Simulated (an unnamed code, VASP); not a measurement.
Ge3N in VASP and in the unnamed code

```xyz
4
Lattice="0.0000 3.3799 3.3799 3.3799 0.0000 3.3799 3.3799 3.3799 0.0000" Properties=species:S:1:pos:R:3 pbc="T T T"
Ge    1.6899    1.6899    1.6899
Ge    5.0698    5.0698    5.0698
Ge    3.3799    3.3799    3.3799
N     0.0000    0.0000    0.0000
```

Change from the starting cell: species swapped into the Li3Sn type (Fm-3m, No. 225).

Alike in both runs: task relaxation of cell and atoms; functional PBE; k mesh 4 × 4 × 4; occupations gaussian, width 0.1 eV; no spin polarisation.

```csv
,VASP,unnamed code
version,VASP 6.6.1,unnamed code
potentials or method,"VASP PAW PBE potentials, release 64 (Ge_d, N), cutoff 600 eV","scalar-relativistic, plane waves, PAW"
valence electrons in the cell,47,47
```

|  | VASP | unnamed code | unnamed code less VASP |
| --- | --- | --- | --- |
| gap on the k mesh at the Fermi level, each at its own relaxed structure (eV) | none | none | - |
| relaxed volume (Å³/atom) | 15.33 | 15.35 | +0.018 |
| relaxed length of the cell vector where the two differ most in proportion (Å) | 4.426 | 4.428 | +0.0018 |

A gap of «none» marks a metal or a gap that the smearing closes.

The k mesh is coarse, so the values compare programs but aren't converged. Noted on VASP's run: the volume moved by over 15 %; too few bands were computed for a metal, which may touch its energy and stress.

Time and hardware:

- unnamed code: 7.1 s of wall time on 1 thread of an Intel Xeon at 2.7 GHz, started by `dft run input.yaml --threads 1 --pin off --max-ram 2560MiB --backend cpu --events-out ev --progress --plain --runs-dir out`.

Each time is that of a single run on a host shared with other jobs, which can slow it. The unnamed code's time covers its whole relaxation, of 6 steps. The unnamed code was a development build. These times show the scale of the cost.

Checking the settings:

The output of the VASP run above holds a warning:

```
Your highest band is occupied at some k-points! Unless you are
performing a calculation for an insulator or semiconductor, without
unoccupied bands, you have included TOO FEW BANDS!! Please increase
the parameter NBANDS in file INCAR to ensure that the highest band
is unoccupied at all k-points. It is always recommended to include
a few unoccupied bands to accelerate the convergence of
molecular-dynamics runs (even for insulators or semiconductors),
since the presence of unoccupied bands improves wavefunction
prediction and helps to suppress 'band-crossings'.
```

With 28 bands the highest one wasn't always empty. A run without an empty band can't tell whether further states should be occupied, and if they should, its results are off.

The run was repeated with this line in the INCAR, all else as before:

```
NBANDS = 40
```

The warning no longer appears.

|  | first run | second run |
| --- | --- | --- |
| relaxed volume per atom (Å³) | 15.33 | 15.33 |
| relaxed length of the first cell vector (Å) | 4.426 | 4.427 |

Here the values hardly move, which could only be known by checking.

Both runs used VASP 6.6.1, the later one in a build with local bug fixes.
